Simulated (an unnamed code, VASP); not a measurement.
# TiS2: VASP beside the unnamed code

Aim: how closely do two programs agree when they are given the same cell, functional and k mesh? The cell is taken from a series of runs on this material, whose earlier steps may have relaxed, scaled, displaced or heated it; both programs get it as it stands.

Calculated with the unnamed code; plane waves, with VASP 6.6.1 beside it; LDA.

### 1. Set-up

The cell holds 3 atoms: 1 Ti and 2 S. Cell: a = 3.353 Å, b = 3.353 Å, c = 29.504 Å, α = 90.0°, β = 90.0°, γ = 120.0°. Vacuum lies along c.

### 2. The unnamed code: zone-centre phonons, LDA, pair 1

The unnamed code runs on its PAW soft_1 files.

Second derivatives magnify differences that forces hide, and they need a tight electronic threshold.

File input.yaml:

```yaml
crystal:
  lattice:
    - [3.3533006683, 0.0, 0.0]
    - [-1.6766503342, 2.9040435652, 0.0]
    - [0.0, 0.0, 29.504]
  atoms:
    - { symbol: Ti, position: [0.0, 0.0, 0.3389370933] }
    - { symbol: S, position: [0.3333333333, 0.6666666667, 0.3864154637] }
    - { symbol: S, position: [0.6666666667, 0.3333333333, 0.2914587229] }
  periodic: [true, true, false]
kpoints:
  mp_grid: { grid: [15, 15, 1] }
hamiltonian:
  xc: lda
  pseudopotentials: { kind: paw, paw: { folder: soft_1 }, xc_functional: pbe }
scf:
  occupations: { method: methfessel_paxton, width: 0.2 }
output:
  eigenvalues: true
phonons:
  method: dfpt
```

The run is started by

```
> dft run input.yaml --threads 4 --pin off --max-ram 16384MiB --backend cpu --events-out ev --progress --plain --runs-dir out
```

Numbers of over 12 decimals in the logs are rounded to 6 here.

Log:

```text
Warning: crystal.symmetry: narrowed to the stabiliser of the run's FFT grids — unitary ops 12 → 6. A phonons.method: dfpt run fills in the rows of the dynamical matrix that it does not solve by its symmetry operations, which is exact only for operations that map its FFT grids onto themselves: filled in by any other, the frequencies could depend on the order in which like atoms are typed, or, by more than the grids' own error, on where the crystal sits among the grids' points. Excluded: 6 operations. The run can therefore solve more perturbations, solve them on more k-points, or both, and cost more. [rest of the remark cut]
Engine: dft, aarch64-unknown-linux-gnu
Pseudopotentials: kind: paw
Pseudopotential: Ti, paw, valence charge 12, recommended cutoff 420 eV (normal), soft_1/Ti.paw
Pseudopotential: S, paw, valence charge 6, recommended cutoff 420 eV (normal), soft_1/S.paw
Functional definition: SPW92
  exchange = slater_x
  correlation = pw_c
Crystal: 3 atoms, lattice volume = 287.314 Å³
Basis set: ecut = 420 eV, 5667 PW (Γ), exchange–correlation on 48×48×400 points (8 copies of the dense FFT grid, shifted against one another)
Bands: 16, of which v1, the nominal top of the filled ones, is band 12 counted from 1 (11 counted from 0)
Symmetry: 12 space group operations
k-points: 64 of 225 (irreducible under 2 space group operations, time reversal used)
Non-local potential: Ti, projectors of the file, l = 0: 3, l = 1: 2, l = 2: 3, l = 3: 1
Non-local potential: S, projectors of the file, l = 0: 2, l = 1: 2, l = 2: 1
PAW form: soft (Blöchl's): semilocal exchange-correlation on the pseudo side does not see the compensation charge
PAW frozen core: Ti, regenerated for the run's functional, and the local potential with it (the file was generated under x = pbe(κ = 0.804, μ = 0.219515), c = pbe(β = 0.066725))
PAW frozen core: S, regenerated for the run's functional, and the local potential with it (the file was generated under x = pbe(κ = 0.804, μ = 0.219515), c = pbe(β = 0.066725))
PAW one-centre angular grid: Ti, 590 points (default); XC on 64 Gauss nodes
PAW one-centre angular grid: S, 110 points (default); XC on 64 Gauss nodes
Initial density: superposition of atomic densities (neutral atoms: chi_scale 0, normalization atom)
Initial wavefunctions: pseudopotential atomic-orbital guess
Functional: x = slater, c = lda
SCF iter   1: F=—  HF=-4194.254486 eV  |F-HF|=—  |Δ(HF+E_count)|=         —  Δρ=3.00e-2  dr2=3.28e0  ethr=3.10e-3  ⟨swp⟩=15.9  Hψ=10561  notcnv=0
preconditioner: auto → none  [insulator: Δε(μ)=0.740 eV  Ē_g=7.837 eV  σ=0.200 eV  W_gap=1.03  n_scr=16 (ndim 8)  ℏωp=8.8 eV  f_vac=0.763  D(μ)=-0.01/eV (n_scr^D=0)  ε∞_Penn≈2.3]
SCF iter   2: F=—  HF=-4194.146313 eV  |F-HF|=—  |Δ(HF+E_count)|=   1.08e-1  S|Δr|=    0.00e0  Δρ=4.10e-2  dr2=8.40e0  ethr=3.10e-3  ⟨swp⟩=4.8  Hψ=3489  notcnv=0  recentre
preconditioner: auto → LDOS  [metal: Δε(μ)=0.038 eV  Ē_g=6.265 eV  σ=0.200 eV  W_gap=0.16  n_scr=16 (ndim 8)  ℏωp=8.8 eV  f_vac=0.770  D(μ)=1.86/eV (n_scr^D=10)  β→1.0]
SCF iter   3: F=—  HF=-4193.474568 eV  |F-HF|=—  |Δ(HF+E_count)|=   6.72e-1  S|Δr|=    0.00e0  Δρ=1.43e-2  dr2=7.26e-1  ethr=3.10e-3  ⟨swp⟩=4.7  Hψ=3045  notcnv=0  defer=1
SCF iter   4: F=—  HF=-4193.306950 eV  |F-HF|=—  |Δ(HF+E_count)|=   1.68e-1  S|Δr|=    0.00e0  Δρ=2.12e-3  dr2=1.23e-2  ethr=3.03e-3  ⟨swp⟩=3.0  Hψ=2165  notcnv=0
SCF iter   5: F=—  HF=-4193.306667 eV  |F-HF|=—  |Δ(HF+E_count)|=   2.83e-4  S|Δr|=    0.00e0  Δρ=7.63e-4  dr2=1.35e-3  ethr=5.14e-5  ⟨swp⟩=3.1  Hψ=2234  notcnv=0
SCF iter   6: F=—  HF=-4193.306431 eV  |F-HF|=—  |Δ(HF+E_count)|=   2.35e-4  S|Δr|=    0.00e0  Δρ=1.97e-4  dr2=7.92e-5  ethr=5.63e-6  ⟨swp⟩=3.6  Hψ=2443  notcnv=0
SCF iter   7: F=—  HF=-4193.306446 eV  |F-HF|=—  |Δ(HF+E_count)|=   1.47e-5  S|Δr|=    0.00e0  Δρ=1.37e-5  dr2=2.02e-6  ethr=3.30e-7  ⟨swp⟩=2.7  Hψ=2207  notcnv=0
SCF iter   8: F=—  HF=-4193.306353 eV  |F-HF|=—  |Δ(HF+E_count)|=   9.30e-5  S|Δr|=    0.00e0  Δρ=5.53e-6  dr2=9.23e-8  ethr=8.43e-9  ⟨swp⟩=3.2  Hψ=2042  notcnv=0
SCF iter   9: F=—  HF=-4193.306353 eV  |F-HF|=—  |Δ(HF+E_count)|=   7.63e-8  S|Δr|=    0.00e0  Δρ=4.44e-7  dr2=4.80e-10  ethr=3.85e-10  ⟨swp⟩=3.1  Hψ=2126  notcnv=0
SCF iter  10: F=—  HF=-4193.306353 eV  |F-HF|=—  |Δ(HF+E_count)|=   4.24e-9  S|Δr|=    0.00e0  Δρ=1.04e-7  dr2=1.97e-11  ethr=2.00e-12  ⟨swp⟩=4.0  Hψ=2708  notcnv=0
SCF iter  11: F=-4193.306353 eV  HF=-4193.306353 eV  |F-HF|=1.09e-11  |Δ(HF+E_count)|=  6.02e-10  S|Δr|=    0.00e0  Δρ=3.04e-8  dr2=3.58e-12  ethr=1.00e-12  ⟨swp⟩=13.8  Hψ=8505  notcnv=0
SCF 1 converged in 11 iterations: F = -4193.306353 eV  dr2 = 3.58e-12
  greatest PAW one-centre occupation: 0.998 electrons in one spin orbital (limit 2), on the Ti atom at site 0 (counted from 0), in its partial waves of l = 0
DFPT response loops at Γ: preconditioner auto → none (partly filled bands, converged f_vac=0.772); β = 0.50; Broyden in place of MSR1
SCF converged after 11 iterations
Stability not checked: this state was not tested for a lower state beside it, because cold or Methfessel-Paxton smearing, or corrected tetrahedra, fill the levels in a way that the test cannot read (fill_not_monotonic; see scf.lower_state_search)
Free energy (F): -4193.306353 eV
Harris-Foulkes:  -4193.306353 eV  (|F-HF|=1.09e-11)
Internal energy: -4193.309248 eV  (E = F + TS)
E sigma→0 (E₀):  -4193.307077 eV
Entropy (-TS):   0.002895 eV (0.965 meV/atom)
Fermi energy:    -5.950021 eV
Step filling:    the computed levels leave a gap of 0.0000 eV = 0.0 smearing widths at the electron count; against every level under it full and every level over it empty, smearing changes F+E_penalty+E_count by +0.254 meV and its σ→0 estimate by -0.470 meV
--- Per-component energies (eV) ---
  E_band       = -541.521671
  E_kinetic    = 492.252247
  E_local      = -33880.098840  (includes V_loc(G=0)·N_el)
  E_nonlocal   = 134.840694
  E_hartree    = 16608.192729
  E_xc         = -292.014916
  E_vxc        = -311.528173  (∫ρ·V_xc dr)
  E_paw        = -2146.497744  (= ΣΔE_a)
  E_vpaw       = -193.372892  (= ΣTr[D̂ρ^β])
  E_aug_tail   = -0.000075  (compensation charges beyond the density's cutoff)
  E_ewald      = 14889.384312
  E_core_change = 0.632346  (= ΣΔE_core)
  E_smearing   = 0.002895  (= −TS)
  E_closure    = -0.000000  (closes the sum)
  Σ components = -4193.306353   (vs F -4193.306353, Δ=0.00e0)
--- Band table (eV; the first three rows and the last of 64) ---
  k-point 0: bands = [... 8 lower, -8.7721, -7.4092, -5.7855, -5.7855, -5.4986, -5.4986, -4.8394, -2.0368]
  k-point 1: bands = [... 8 lower, -8.7503, -7.2443, -6.3604, -6.1504, -5.3087, -5.1434, -4.7134, -2.2690]
  k-point 2: bands = [... 8 lower, -8.6939, -7.2696, -6.9717, -6.5873, -5.3215, -4.7443, -4.4650, -2.6896]
  k-point 63: bands = [... 8 lower, -8.9836, -8.8488, -8.5727, -7.6114, -4.9857, -4.4120, -4.0965, -2.9794]
--- Phonons (Γ-DFPT): 6 representative perturbations + reference, on 64 of 225 k-points (Σ response iterations 28) ---
  ASR residual: 5.544e-5 → 0.000e0 eV/Å²; symmetrization residual: 2.012e-5 eV/Å²
  The last average, over the group as it would stand without the narrowing to the FFT grids, took up to 1.432e-6 eV/Å² of the zone centre's force constants
  ASR residual per site (eV/Å²): 3.14e-5 5.54e-5 4.37e-5
  Γ frequencies (cm⁻¹): 0.00 0.00 0.00 178.72 178.72 246.29 246.29 331.66 380.63
  non-analytic LO–TO correction: not included (Born effective charges unavailable; polar crystals: no LO–TO splitting at Γ)
```

The job ended after 63 s (4 threads of Arm Neoverse V1, shared host; peak memory 1.3 GiB).

(Continued in part 2 of 3.)

[Lines on the potential files, build, host, timing and source positions are cut from VASP's logs without a mark.]

[Logs are printed without paths, hosts, clocks, repeated set-up lines and the standing remarks that a program may print on its own settings, such as how far it seeks lower states.]

[Hosts, paths, dates, database ids (printed as entryN), source tags and the programs' standing remarks are cut or masked in the printed files.]

[VASP runs that did not converge can be left out without a line of their own.]
